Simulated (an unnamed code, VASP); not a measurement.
# Cross-check of Ge between VASP and the unnamed code, part 2 of 2

Aim: how closely do two programs agree when they are given the same cell, functional and k mesh? The cell is taken from a series of runs on this material, whose earlier steps may have relaxed, scaled, displaced or heated it; both programs get it as it stands.

VASP 6.6.1 and the unnamed code.

So far: Set-up; the unnamed code: zone-centre phonons, PBE, pair 1; VASP: zone-centre phonons, PBE, pair 1.

### Step 4. Side by side

Known differences besides the potentials themselves: the unnamed code cuts the interaction across the vacuum, VASP repeats the sheet with a dipole correction (LDIPOL); the cutoff is 420 eV in the unnamed code and 500 eV in VASP. Total energies have different zeros and are not compared.

Compared:

```csv
quantity,unnamed code,VASP,difference
optical mode 1 (cm⁻¹),176.4,176.9,-0.31 %
optical mode 2 to 3 (cm⁻¹),300.7,301.2,-0.15 %
```

Modes are paired by rising frequency, not by their patterns, so a pair may set unlike modes beside each other; they are those without the splitting of longitudinal modes. Where the cell holds vacuum, a pressure given here is an average over it and none of the material.

### Step 5. VASP: zone-centre phonons, PBE, pair 2

Second derivatives magnify differences that forces hide, and they need a tight electronic threshold.

Contents of INCAR:

```
SYSTEM = Ge
PREC = Accurate
ENCUT = 500
EDIFF = 1E-08
NELM = 120
ISMEAR = 1
SIGMA = 0.2
LREAL = .FALSE.
ALGO = Normal
GGA = PE
NBANDS = 20
LORBIT = 11
LWAVE = .FALSE.
LCHARG = .FALSE.
ISIF = 2
LDIPOL = .TRUE.
IDIPOL = 3
DIPOL = 0.5 0.5 0.397
LVHAR = .TRUE.
IBRION = 8
LASPH = .TRUE.
GGA_COMPAT = .FALSE.
NELMDL = -8
KPAR = 2
```

Contents of POSCAR:

```
Ge
1.0
    3.9222008817      0.0000000000      0.0000000000
   -1.9611004409      3.5017789714      0.0000000000
    0.0000000000      0.0000000000     25.1600000000
Ge
2
Direct
    0.3347707251      0.6695414503      0.4113709095
    0.6652292749      0.3304585497      0.3835416501
```

Contents of KPOINTS:

```
Automatic mesh
0
Gamma
12 12 1
0 0 0
```

Potentials, in the order of the species: Ge_d (PBE family, release 64).

Command:

```console
mpirun -np 2 vasp_std
```

Numbers of over 12 decimals in the logs are rounded to 6 here.

The log of the run:

```text
[... set-up lines as in an earlier step ...]
 entering main loop
       N       E                     dE             d eps       ncg     rms          rms(c)
DAV:   1     0.154429080212E+03    0.15443E+03   -0.13991E+04  2064   0.140E+03
DAV:   2     0.809122889319E+01   -0.14634E+03   -0.14267E+03  2360   0.269E+02
DAV:   3    -0.750111319591E+01   -0.15592E+02   -0.15515E+02  2168   0.112E+02
DAV:   4    -0.820889520262E+01   -0.70778E+00   -0.70724E+00  2236   0.273E+01
[...]
DAV:  25    -0.805819736837E+01   -0.88906E-07   -0.30198E-10  1716   0.279E-04    0.127E-05
DAV:  26    -0.805819739331E+01   -0.24940E-07    0.38707E-10  1572   0.160E-04    0.606E-06
DAV:  27    -0.805819739891E+01   -0.56079E-08    0.61824E-10  1548   0.917E-05
   1 F= -.80581974E+01 E0= -.80578794E+01  d E =-.953884E-03
 Linear response reoptimize wavefunctions to high precision
DAV:   1    -0.805819740023E+01   -0.13169E-08    0.68821E-10  1600   0.614E-05
DAV:   2    -0.805819740021E+01    0.25466E-10    0.70139E-10  1340   0.445E-05
 Linear response DOF=           3
 Linear response progress:
[...]
RMM:  15    -0.194716355129E+00    0.30744E-07    0.49414E-09  3334   0.627E-05    0.290E-06
RMM:  16    -0.194716340658E+00    0.14471E-07   -0.28939E-09  3549   0.542E-05    0.909E-07
RMM:  17    -0.194716333239E+00    0.74188E-08   -0.32245E-09  3582   0.491E-05    0.150E-06
 first order change of Fermi-energy   0.61989E-01
 force on displaced ion       1 direction 2 :   0.000 -11.416  -0.126
 Linear response progress:
  Degree of freedom:   3/  3
       N       E                     dE             d eps       ncg     rms          rms(c)
RMM:   1    -0.206250720745E+00   -0.20625E+00    0.87840E+00  1734   0.525E+01
RMM:   2    -0.201863816505E+00    0.43869E-02   -0.57461E-02  2836   0.489E+00    0.259E-01
RMM:   3    -0.197395625937E+00    0.44682E-02   -0.19387E-02  2896   0.151E+00    0.685E-02
RMM:   4    -0.197949198127E+00   -0.55357E-03   -0.36009E-03  3049   0.579E-01    0.484E-02
[...]
RMM:  21    -0.198538673479E+00   -0.40224E-07    0.26433E-09  3517   0.552E-05    0.579E-07
RMM:  22    -0.198538690793E+00   -0.17314E-07    0.58591E-09  3394   0.453E-05    0.355E-07
RMM:  23    -0.198538692544E+00   -0.17508E-08   -0.10232E-11  3465   0.416E-05    0.169E-07
 first order change of Fermi-energy  -0.10400E+00
 force on displaced ion       1 direction 3 :   0.000  -0.128  -4.009
 Linear response finished
```

OUTCAR, selected parts (step 5):

```text
  Total        1.3277885      0.3820162     -0.0326583     -0.0000000     -0.0014004      0.0000000
  in kB        6.1561656      1.7711818     -0.1514170     -0.0000000     -0.0064929      0.0000000
  external PRESSURE =       2.5919768 kB  Pullay stress =       0.0000000 kB

 POSITION                                       TOTAL-FORCE (eV/Angst)
 -----------------------------------------------------------------------------------
     -0.00000      2.34459     10.35009         0.000000     -0.001541      0.000225
      1.96110      1.15719      9.64991        -0.000000      0.001541     -0.000225
 -----------------------------------------------------------------------------------
    total drift:                                0.000001      0.000011      0.000300

[... 2 further parts left out ...]
```

The gap is read on the k-mesh alone, so it is an upper bound where the band edges lie off the mesh. The gap is under twice the smearing width, so the edge states are partly filled and the run can't tell a small gap from a semimetal. Methfessel-Paxton smearing is not meant for a cell with a gap.

### Step 6. The unnamed code: zone-centre phonons, PBE, pair 2

The same cell, functional, mesh and smearing now go to the unnamed code, which takes its cutoff from its data sets.

The cell is taken from a series of runs on this material, whose earlier steps may have relaxed, scaled, displaced or heated it; both programs get it as it stands.

Contents of input.yaml:

```yaml
crystal:
  lattice:
    - [3.9222008817, 0.0, 0.0]
    - [-1.9611004409, 3.5017789714, 0.0]
    - [0.0, 0.0, 25.16]
  atoms:
    - { symbol: Ge, position: [0.3347707251, 0.6695414503, 0.4113709095] }
    - { symbol: Ge, position: [0.6652292749, 0.3304585497, 0.3835416501] }
  periodic: [true, true, false]
kpoints:
  mp_grid: { grid: [12, 12, 1] }
hamiltonian:
  xc: pbe
  pseudopotentials: { kind: paw, paw: { folder: soft_1 } }
scf:
  occupations: { method: methfessel_paxton, width: 0.2 }
output:
  eigenvalues: true
phonons:
  method: dfpt
```

Command:

```console
dft run input.yaml --threads 4 --pin off --max-ram 16384MiB --backend cpu --events-out ev --progress --plain --runs-dir out
```

The log of the run:

```text
[...]
Crystal: 2 atoms, lattice volume = 345.565 Å³
Basis set: ecut = 420 eV, 6805 PW (Γ), exchange–correlation on 54×54×360 points (8 copies of the dense FFT grid, shifted against one another)
Bands: 18, of which v1, the nominal top of the filled ones, is band 14 counted from 1 (13 counted from 0)
Symmetry: 4 space group operations
[...]
k-point 2: bands = [... 10 lower, -15.5414, -8.4357, -6.6046, -5.1844, -2.1300, -2.0186, -0.3503, 0.0987]
  k-point 42: bands = [... 10 lower, -13.7971, -11.4351, -7.7282, -5.4837, -3.4061, 0.1406, 0.5328, 0.6334]
[...]
ASR residual: 1.029e-4 → 0.000e0 eV/Å²; symmetrization residual: 2.413e-6 eV/Å²
[...]
ASR residual per site (eV/Å²): 7.46e-5 1.03e-4
  Γ frequencies (cm⁻¹): 0.00 0.00 0.00 172.09 292.99 297.66
[...]
[key lines of the parts left out:]
SCF converged after 10 iterations
Free energy (F): -8589.003790 eV
Fermi energy:    -4.460651 eV
```

Elapsed: 38 s, on 4 threads of Arm Neoverse V2, shared host; peak memory 1.3 GiB.

### Step 7. Comparison

The two programs side by side:

```csv
quantity,unnamed code,VASP,difference
optical mode 1 (cm⁻¹),172.1,173.2,-0.66 %
optical mode 2 (cm⁻¹),293.0,292.4,+0.19 %
optical mode 3 (cm⁻¹),297.7,298.5,-0.30 %
```

Modes are paired by rising frequency, not by their patterns, so a pair may set unlike modes beside each other; they are those without the splitting of longitudinal modes. Where the cell holds vacuum, a pressure given here is an average over it and none of the material.

### Step 8. Results

* r.m.s. difference of the optical zone-centre modes, each program's sorted by frequency (zone-centre phonons, PBE, pair 1): 0.48 cm⁻¹
* r.m.s. difference of the optical zone-centre modes, each program's sorted by frequency (zone-centre phonons, PBE, pair 2): 0.90 cm⁻¹
* difference in optical mode 1 (zone-centre phonons, PBE, pair 2): -0.7 %

The r.m.s. difference of the optical zone-centre modes, each program's sorted by frequency is 0.48 cm⁻¹ (zone-centre phonons, PBE, pair 1). Among the rows given in per cent, the largest difference of the zone-centre phonons, PBE, pair 2 pair is in optical mode 1, -0.7 %. Such differences can come from data sets, numerical settings and the points named under the comparisons, not from the functional's error against experiment.

### Rerun: the dipole correction in a response run

The input of VASP's phonon run in step 5 combines linear response (IBRION = 8) with the dipole correction (LDIPOL). VASP doesn't warn of that, but in this version the combination can spoil the modes that move atoms along the normal.

The rerun leaves the dipole correction out. Changes to INCAR:

```diff
-LDIPOL = .TRUE.
-IDIPOL = 3
-DIPOL = 0.5 0.5 0.397
-LVHAR = .TRUE.
-KPAR = 2
+KPAR = 4
```

KPAR shares the k points among the ranks. Before and after:

| run | LDIPOL |
| --- | --- |
| first run | on |
| rerun | off |
| finite displacements | on |

The modes in cm⁻¹, with imaginary ones negative and each column sorted, so that a row need not be the same vibration throughout:

| no. | first run | rerun | finite displacements | unnamed code, unchanged |
| --- | --- | --- | --- | --- |
| 1 | 0.0 | 0.0 | 0.0 | 0.0 |
| 2 | 0.0 | 0.0 | 0.0 | 0.0 |
| 3 | 0.0 | 0.0 | 0.0 | 0.0 |
| 4 | 173.2 | 172.4 | 172.3 | 172.1 |
| 5 | 292.4 | 292.4 | 292.7 | 293.0 |
| 6 | 298.5 | 298.5 | 297.8 | 297.7 |

Finite displacements (IBRION = 6) are an independent check, and do work with the dipole correction. Row by row, the rerun and that check differ by at most 0.8 cm⁻¹. The first run was on 2 MPI ranks of Intel Xeon Platinum 8488C (Sapphire Rapids), shared host. The new runs used another build of VASP 6.6.1, on 4 MPI ranks of AMD EPYC (Zen 3) in a virtual machine, shared host.

Other runs of this study shared this setting, and were rerun too (modes are numbered from the lowest):

| run | quantity | first | rerun |
| --- | --- | --- | --- |
| PBE phonon run, first cell vector 3.963 Å | mode 4 (cm⁻¹) | 176.9 | 176.1 |
|  | mode 5 (cm⁻¹) | 301.2 | 301.2 |

Row by row, the first run and the rerun differ by at most 0.9 cm⁻¹. Row by row, the rerun and the unnamed code differ by at most 0.9 cm⁻¹. The other numbers above are still those of the first settings.

[Lines on the potential files, build, host, timing and source positions are cut from VASP's logs without a mark.]

[Logs are printed without paths, hosts, clocks, repeated set-up lines and the standing remarks that a program may print on its own settings, such as how far it seeks lower states.]

[Hosts, paths, dates, database ids (printed as entryN), source tags and the programs' standing remarks are cut or masked in the printed files.]

[VASP runs that did not converge can be left out without a line of their own.]
